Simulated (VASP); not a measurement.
# Ru (P6_3/mmc) in VASP: vibrations by perturbation theory with PBEsol

Aim: the vibrations by perturbation theory of Ru with PBEsol.

All numbers are computed with VASP 6.6.1; they aren't measurements. Logs are shortened: lines on timing, memory, paths and dates and some standing lists are left out, and cuts for length are marked.

### Step 1. The cell of the first run

The structure is hexagonal, space group P6_3/mmc (No. 194). Conventional cell: a = 2.692 Å, b = 2.692 Å, c = 4.252 Å, α = 90.00°, β = 90.00°, γ = 120.00°. Within 3.5 Å of Ru (site symmetry -6m2) lie 12 Ru at 2.63 to 2.69 Å.

### Step 2. Vibrations by perturbation theory, PBEsol

Contents of INCAR:

```
PREC     = Accurate       # precision mode
ENCUT    = 520            # plane-wave cutoff, eV
EDIFF    = 1E-8           # SCF threshold, eV
ISMEAR   = -1             # smearing method
SIGMA    = 0.15           # smearing width, eV
LREAL    = F              # projectors in reciprocal space
LASPH    = T              # aspherical terms in the spheres
NELM     = 100            # most SCF steps
ALGO     = Normal         # electronic algorithm
ISIF     = 2              # what is computed and relaxed
LWAVE    = F              # write WAVECAR
LCHARG   = F              # write CHGCAR
GGA      = PS             # functional
IBRION   = 8              # ionic algorithm
NSW      = 1              # ionic steps
```

Contents of KPOINTS:

```
Automatic mesh
0
Gamma
  15 15 8
```

Contents of POSCAR:

```
Ru
1.0
    2.6917306257      0.0000000000      0.0000000000
   -1.3458653129      2.3311071020      0.0000000000
    0.0000000000      0.0000000000      4.2516494297
Ru
2
Direct
    0.3333333333      0.6666666667      0.2500000000
    0.6666666667      0.3333333333      0.7500000000
```

Potentials or basis: VASP PAW PBE potentials, release 64 (Ru_pv).

Started as:

```sh
$ cat potpaw_PBE.64/Ru_pv/POTCAR > POTCAR
$ mpirun -np 1 vasp_std > vasp.out
```

OUTCAR:

```text
PREC = Accurate
   ENCUT = 520
   EDIFF = 1E-8
   ISMEAR = -1
   LREAL = F
   LASPH = T
   NELM = 100
   ISIF = 2
   GGA = PS
   IBRION = 8
   NSW = 1

 ion  position               nearest neighbor table
   1  0.333  0.667  0.250-   2 2.63   2 2.63   2 2.63   2 2.63   2 2.63   2 2.63
   2  0.667  0.333  0.750-   1 2.63   1 2.63   1 2.63   1 2.63   1 2.63   1 2.63

  LATTYP: Found a hexagonal cell.
 ALAT       =     2.6917306257
 C/A-ratio  =     1.5795226272

  Lattice vectors:

 A1 = (   2.6917306257,   0.0000000000,   0.0000000000)
 A2 = (  -1.3458653129,   2.3311071020,   0.0000000000)
 A3 = (   0.0000000000,   0.0000000000,   4.2516494297)

Analysis of symmetry for initial positions (statically):
=====================================================================
 Subroutine PRICEL returns:
 Original cell was already a primitive cell.

 Routine SETGRP: Setting up the symmetry group for a
 hexagonal supercell.

 Subroutine GETGRP returns: Found 24 space group operations
 (whereof 12 operations were pure point group operations)
 out of a pool of 24 trial point group operations.

The static configuration has the point symmetry D_3d.
 The point group associated with its full space group is D_6h.

Analysis of symmetry for dynamics (positions and initial velocities):
=====================================================================
 Subroutine PRICEL returns:
 Original cell was already a primitive cell.

 Routine SETGRP: Setting up the symmetry group for a
 hexagonal supercell.

 Subroutine GETGRP returns: Found 24 space group operations
 (whereof 12 operations were pure point group operations)
 out of a pool of 24 trial point group operations.

The dynamic configuration has the point symmetry D_3d.
 The point group associated with its full space group is D_6h.

 Subroutine INISYM returns: Found 24 space group operations
 (whereof 12 operations are pure point group operations),
 and found     1 'primitive' translations

----------------------------------------------------------------------------------------

                                     Primitive cell

  volume of cell :      26.6779

  direct lattice vectors                    reciprocal lattice vectors
     2.691730626  0.000000000  0.000000000     0.371508200  0.214490359  0.000000000
    -1.345865313  2.331107102  0.000000000     0.000000000  0.428980719  0.000000000
     0.000000000  0.000000000  4.251649430     0.000000000  0.000000000  0.235202835

  length of vectors
     2.691730626  2.691730626  4.251649430     0.428980719  0.428980719  0.235202835

  position of ions in fractional coordinates (direct lattice)
     0.333333333  0.666666667  0.250000000
     0.666666667  0.333333333  0.750000000

  ion indices of the primitive-cell ions
   primitive index   ion index
                 1           1
                 2           2

----------------------------------------------------------------------------------------

 KPOINTS: Automatic mesh

Automatic generation of k-mesh.
 Grid dimensions read from file:
 generate k-points for:   15   15    8

 Generating k-lattice:

  Cartesian coordinates                     Fractional coordinates (reciprocal lattice)
     0.024767213  0.014299357  0.000000000     0.066666667  0.000000000  0.000000000
     0.000000000  0.028598715  0.000000000     0.000000000  0.066666667  0.000000000
[... 78 lines left out ...]
     AMIX_MAG =   1.60;   BMIX_MAG =  1.00
  volume/ion in A,a.u.               =      13.34        90.02
  Fermi-wavevector in a.u.,A,eV,Ry     =   1.663708  3.143952 37.659893  2.767924
  Thomas-Fermi vector in A             =   2.750378
   LORBIT       =      0    0 simple, 1 ext, 2 COOP (PROOUT), +10 PAW based schemes
   GGA     = PS    functional components
   LHFCALC =     F    Hartree Fock is set to
   AEXX    =    0.0000 exact exchange contribution
   IVDW    =     0    specifies the selected vdW correction
   LEPSILON=     F    determine dielectric tensor
   LRPA    =     F    only Hartree local field effects (RPA)
 non-spin polarized calculation
  energy-cutoff  :      520.00
  volume of cell :       26.68
 maximum number of plane-waves:       735
 NGX is ok and might be reduce to    20
   NGX =  9   NGY =  9   NGZ = 15

--------------------------------------- Ionic step        1  -------------------------------------------

 number of electron      27.9999998 magnetization

 Free energy of the ion-electron system (eV)
  ---------------------------------------------------
  ext. energy  EPLUGINS =         0.00000000
  ---------------------------------------------------
  free energy    TOTEN  =       -20.40366152 eV

  energy without entropy =      -20.28640806  energy(sigma->0) =      -20.34503479

 E-fermi :  13.0423     XC(G=0): -14.3899

 val. band max:       13.0181992277   @ k =   0.0000   0.0000   0.3750
 cond. band min:      13.0625551342   @ k =   0.0667  -0.0000   0.3750
 fundamental gap:      0.0443559065
 Fermi energy:        13.0423159983

 k-point     1 :       0.0000    0.0000    0.0000
  band No.  band energies     occupation
      1     -30.6447      2.00000
      2     -29.6477      2.00000
      3     -29.6477      2.00000
      4     -29.4653      2.00000
      5     -29.4653      2.00000
      6     -29.4205      2.00000
[... 481 lines left out ...]
      5     -29.8006      2.00000
      6     -29.7700      2.00000
[... 10 lines left out ...]
     17      18.4514      0.00000
     18      19.9223      0.00000

 [... further k-points ...]

------------------------ aborting loop because EDIFF is reached ----------------------------------------

  FORCE on cell =-STRESS in cart. coord.  units (eV):
  Direction    XX          YY          ZZ          XY          YZ          ZX
  --------------------------------------------------------------------------------------
  -------------------------------------------------------------------------------------
  Total       -0.0188414     -0.0188414     -0.0185114      0.0000000     -0.0000000      0.0000000
  in kB       -1.1315461     -1.1315461     -1.1117274      0.0000000     -0.0000000      0.0000000
  external PRESSURE =      -1.1249399 kB  Pullay stress =       0.0000000 kB

 VOLUME and BASIS-vectors are now :
 -----------------------------------------------------------------------------
  energy-cutoff  :      520.00
  volume of cell :       26.68
      direct lattice vectors                 reciprocal lattice vectors
     2.691730626  0.000000000  0.000000000     0.371508200  0.214490359  0.000000000
    -1.345865313  2.331107102  0.000000000     0.000000000  0.428980719  0.000000000
     0.000000000  0.000000000  4.251649430     0.000000000  0.000000000  0.235202835

 POSITION                                       TOTAL-FORCE (eV/Angst)
 -----------------------------------------------------------------------------------
     -0.00000      1.55407      1.06291        -0.000000      0.000000      0.000000
      1.34587      0.77704      3.18874         0.000000      0.000000      0.000000
 -----------------------------------------------------------------------------------
    total drift:                               -0.000000      0.000000     -0.000000

  FREE ENERGIE OF THE ION-ELECTRON SYSTEM (eV)
  ---------------------------------------------------
  free  energy   TOTEN  =       -20.4036615179 eV

  energy  without entropy=      -20.2864080596  energy(sigma->0) =      -20.34503479

[... ionic steps 2 to 3 ...]

--------------------------------------- Ionic step        4  -------------------------------------------

------------------------ aborting loop because EDIFF is reached ----------------------------------------

[... ionic steps 5 to 5 ...]

--------------------------------------- Ionic step        6  -------------------------------------------

 Free energy of the ion-electron system (eV)
  ---------------------------------------------------
  ---------------------------------------------------
  free energy    TOTEN  =        -0.74273539 eV

  energy without entropy =       -0.74273540

------------------------ aborting loop because EDIFF is reached ----------------------------------------

 INTERNAL STRAIN TENSOR  FOR ION    1  DIRECTION 3   (eV/Angst):
 -----------------------------------------------------------------------------
    -0.07729  0.00000  0.00000
     0.00000 -0.07729  0.00000
    -0.00000  0.00000  0.16089

 INTERNAL STRAIN TENSOR FOR ION    2 for displacements in x,y,z  (eV/Angst):
          X           Y           Z          XY          YZ          ZX
  --------------------------------------------------------------------------------
  x    -0.00000     0.00000    -0.00000     3.14815     0.00000     0.00000
  y     3.14815    -3.14815    -0.00000     0.00000     0.00000     0.00000
  z     0.00000    -0.00000     0.00000     0.00000     0.00000     0.00000

 SECOND DERIVATIVES (NOT SYMMETRIZED)
 ------------------------------------
               1X          1Y          1Z          2X          2Y          2Z
  1X    -7.378755    0.000000    0.000000    7.378755   -0.000000    0.000000
  1Y     0.000000   -7.378755    0.000000   -0.000000    7.378755    0.000000
  1Z     0.000000    0.000000  -12.960053    0.000000    0.000000   12.960053
  2X     7.378755   -0.000000    0.000000   -7.378755    0.000000    0.000000
  2Y    -0.000000    7.378755    0.000000    0.000000   -7.378755    0.000000
  2Z     0.000000    0.000000   12.960053    0.000000    0.000000  -12.960053

 Eigenvectors and eigenvalues of the dynamical matrix
 ----------------------------------------------------

   1 f  =    7.916951 THz    49.743672 2PiTHz  264.081070 cm-1    32.741865 meV
             X         Y         Z           dx          dy          dz
     -0.000000  1.554071  1.062912     0.000000    0.000000   -0.707107
      1.345865  0.777036  3.188737     0.000000    0.000000    0.707107
[... 21 lines left out ...]
   6 f  =    0.000000 THz     0.000000 2PiTHz    0.000000 cm-1     0.000000 meV
             X         Y         Z           dx          dy          dz
     -0.000000  1.554071  1.062912     0.000000    0.000000    0.707107
      1.345865  0.777036  3.188737     0.000000    0.000000    0.707107

--------------------------------------------------------------------------------------------------------

 ELASTIC MODULI CONTR FROM IONIC RELAXATION (kBar)
 Direction    XX          YY          ZZ          XY          YZ          ZX
 --------------------------------------------------------------------------------
 XX         -80.6656     80.6656      0.0000      0.0000      0.0000     -0.0000
 YY          80.6656    -80.6656     -0.0000      0.0000      0.0000      0.0000
 ZZ           0.0000     -0.0000     -0.0000      0.0000      0.0000     -0.0000
 XY           0.0000      0.0000      0.0000    -80.6656      0.0000     -0.0000
 YZ           0.0000      0.0000      0.0000      0.0000      0.0000      0.0000
 ZX          -0.0000      0.0000     -0.0000     -0.0000      0.0000     -0.0000
 --------------------------------------------------------------------------------
```

Run time: 15 min. Hardware: 1 thread of Intel Xeon 8259CL, shared host; peak memory 0.57 GiB.

Results:

```
Highest phonon frequency at Γ : 264 cm⁻¹
```

Phonon frequencies in cm⁻¹ (negative: imaginary):
| q point | frequencies |
| --- | --- |
| (0.000, 0.000, 0.000) | 0 0 0 199 199 264 |

Caveat: the PAW data sets were made with another functional, which shifts forces and pressure a little.

Refining the calculation:

The output of the VASP run above holds a warning:

```
Your highest band is occupied at some k-points! Unless you are
performing a calculation for an insulator or semiconductor, without
unoccupied bands, you have included TOO FEW BANDS!! Please increase
the parameter NBANDS in file INCAR to ensure that the highest band
is unoccupied at all k-points. It is always recommended to include
a few unoccupied bands to accelerate the convergence of
molecular-dynamics runs (even for insulators or semiconductors),
since the presence of unoccupied bands improves wavefunction
prediction and helps to suppress 'band-crossings'.
```

With 18 bands the highest one wasn't always empty. A run without an empty band can't tell whether further states should be occupied, and if they should, its results are off.

The run was repeated with this line in the INCAR, all else as before:

```
NBANDS = 26
```

The warning no longer appears.

|  | first run | second run |
| --- | --- | --- |
| highest mode of the calculated cell (cm⁻¹) | 264 | 264 |

Here the values hardly move, which could only be known by checking.

Both runs used VASP 6.6.1, the later one in a build with local bug fixes. The second took 14 min on one core of an Intel Xeon Platinum 8375C, on a shared host.
